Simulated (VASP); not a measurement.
Here is a VASP 6.6.1 calculation.

POSCAR

```
Cu2IBr
1.0
    1.9685310750      1.1365319461      6.3876248825
   -1.9685310750      1.1365319461      6.3876248825
    0.0000000000     -2.2730638921      6.3876248825
I Br Cu
1 1 2
Direct
    0.0000000000      0.0000000000      0.0000000000
    0.5000000000      0.5000000000      0.5000000000
    0.2490310000      0.2490310000      0.2490310000
    0.7509690000      0.7509690000      0.7509690000
```

File INCAR.step1:

```
ALGO = Fast
EDIFF = 1E-8
ENCUT = 500
GGA = PE
ISMEAR = 0
LASPH = T
LCHARG = F
LREAL = F
LWAVE = T
NELM = 60
PREC = Accurate
SIGMA = 0.01
```

Contents of INCAR.step2:

```
ALGO = Exact
EDIFF = 1E-8
ENCUT = 500
GGA = PE
ISMEAR = 0
ISTART = 1
LASPH = T
LCHARG = F
LOPTICS = T
LREAL = F
LWAVE = T
NBANDS = 397
NELM = 1
PREC = Accurate
SIGMA = 0.01
```

File INCAR.step3:

```
ALGO = EVGW0
EDIFF = 1E-8
ENCUT = 500
ENCUTGW = 120
GGA = PE
ISMEAR = 0
ISTART = 1
LASPH = T
LCHARG = F
LREAL = F
LWAVE = F
NBANDS = 397
NBANDSGW = 26
NELMGW = 1
NOMEGA = 48
PREC = Accurate
PRECFOCK = Fast
SIGMA = 0.01
```

File KPOINTS:

```
k-points
0
Gamma
  3 3 3
```

Potentials or basis: VASP PAW PBE potentials, release 64 (I_GW, Br_GW, Cu_GW).

Run with:

```console
$ cat potpaw_PBE.64/I_GW/POTCAR potpaw_PBE.64/Br_GW/POTCAR potpaw_PBE.64/Cu_GW/POTCAR > POTCAR
$ cp INCAR.step1 INCAR
$ mpirun -np 1 vasp_std > vasp.out
$ cp INCAR.step2 INCAR
$ mpirun -np 1 vasp_std > vasp.out
$ cp INCAR.step3 INCAR
$ mpirun -np 1 vasp_std > vasp.out
```

Task: Predict the quasiparticle gap.

Result: 1.22 eV.

Task: Estimate the least direct quasiparticle gap.

Result: 1.22 eV.

Task: Estimate the band gap on the k mesh, mean-field level.

Result: 0.33 eV, direct.

Caveat: the k mesh is coarse (spacing up to 0.62 Å⁻¹), so the values aren't converged; screening cutoff and mesh are small and nothing is extrapolated, so the quasiparticle values aren't converged; spin-orbit coupling is left out, which moves the levels of the heavy elements.

Cost: the VASP run behind this (4 atoms in its input) took 21 min on one MPI rank of Intel Xeon Platinum 8488C (Sapphire Rapids). The host was shared with other jobs.

Follow-up:

The output of the VASP run above holds a warning:

```
Automatic setting of frequency mesh for GW failed. Frequency mesh
properly not suitable for determining QP energies. Consider
increasing number of kpoints.
```

The frequency grid, with NOMEGA = 48 and OMEGAMAX left to VASP, is too coarse for a Kohn–Sham gap of 0.33 eV. The warning speaks of k-points, but it appears when OMEGAMAX/NOMEGA is more than about half the Kohn–Sham gap, and a denser frequency grid ends it on the same k mesh.

The run was repeated with these lines in the INCAR, and nothing else changed:

```
NOMEGA = 208
OMEGAMAX = 30
```

The warning no longer appears. A third run, with NOMEGA = 320, tests whether that is enough.

|  | first run | second run | third run |
| --- | --- | --- | --- |
| quasiparticle gap (eV) | 1.22 | 1.17 | 1.16 |

The coarse grid made the gap 0.05 eV wider than the second run's. Refining further moves it by only 0.01 eV, so about 1.16 eV is the value to keep from these settings. The k mesh, the bands and the response cutoff are unchanged, so this says nothing about their convergence.

All runs used VASP 6.6.1, the later ones in a build with local bug fixes that don't change this comparison. The second took 23 min on one core of an Intel Xeon Platinum 8259CL, on a shared host.
